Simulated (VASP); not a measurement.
Runs of VASP 6.6.1 on Sn2AsSe. The structure is that of space group P4/mmm (No. 123), or close to it. The cells are those of the table. The cell was generated, and may not be a known phase.

```csv
task,cell,k mesh,cutoff (eV),gap on the mesh (eV),pressure (GPa),relaxed volume (Å³/atom)
single point,"a = 5.200, b = 5.200, c = 3.536 Å, 4 atoms",10 × 10 × 14,520,none,0.0,-
single point,"a = 5.218, b = 5.218, c = 3.499 Å, 4 atoms",4 × 4 × 6,520,none,0.2,-
relaxation of cell and atoms,"relaxed from a = 5.252, b = 5.252, c = 3.509 Å, 4 atoms",4 × 4 × 6,600,-,0.1,23.87
relaxation of cell and atoms,"relaxed from a = 4.475, b = 4.475, c = 4.378 Å, 4 atoms",4 × 4 × 4,500,-,0.0,(a)
```

Alike in all rows: level PBE; potentials or basis VASP PAW PBE potentials, release 64 (Sn_d, As, Se); no spin polarisation; smearing gaussian 0.1 eV.

Task: Fill in the values left out.

Result: (a) 24.17.

Caveats: spin-orbit coupling is left out, which moves the levels of the heavy elements; an odd number of electrons without spin polarisation forces a metal (at least some runs); a magnetic or distorted state may lie lower (at least some runs); the highest band isn't always empty, so the run may have too few bands (at least some runs); a cell axis changed by over 15 % at a fixed basis, so the end point is rough (at least some runs).

A k mesh can miss the band edges, and the runs leave out spin-orbit coupling on As, Se, Sn.

A gap of «none» marks levels without a gap at the run's occupations.

Wall times with 4 atoms in the input: PBE single point (2 runs), 52 s to 4.7 min each; PBE cell relaxation (2 runs), 76 s to 5.8 min each. They ran on one MPI rank of Intel Xeon (Emerald Rapids) or Intel Xeon Platinum 8488C (Sapphire Rapids). Launch command: `mpirun -np 1 vasp_std > vasp.out`. This isn't a like-for-like benchmark. The hosts were shared, so the times are rough.

A second look at the settings:

There is a warning in the output of one of the VASP runs behind these results (Sn2AsSe, PBE, 4×4×4 mesh):

```
Your highest band is occupied at some k-points! Unless you are
performing a calculation for an insulator or semiconductor, without
unoccupied bands, you have included TOO FEW BANDS!! Please increase
the parameter NBANDS in file INCAR to ensure that the highest band
is unoccupied at all k-points. It is always recommended to include
a few unoccupied bands to accelerate the convergence of
molecular-dynamics runs (even for insulators or semiconductors),
since the presence of unoccupied bands improves wavefunction
prediction and helps to suppress 'band-crossings'.
```

With 23 bands the highest one wasn't always empty. A run without an empty band can't tell whether further states should be occupied, and if they should, its results are off.

So the calculation was run again with this line in the INCAR, and nothing else changed:

```
NBANDS = 33
```

The warning no longer appears.

|  | first run | second run |
| --- | --- | --- |
| relaxed volume per atom (Å³) | 24.17 | 24.17 |

Here the values hardly move, which could only be known by checking.

Both runs used VASP 6.6.1, the later one in a build with local bug fixes. The second took 263 s on one core of an Intel Xeon 6975P-C, on a shared host.
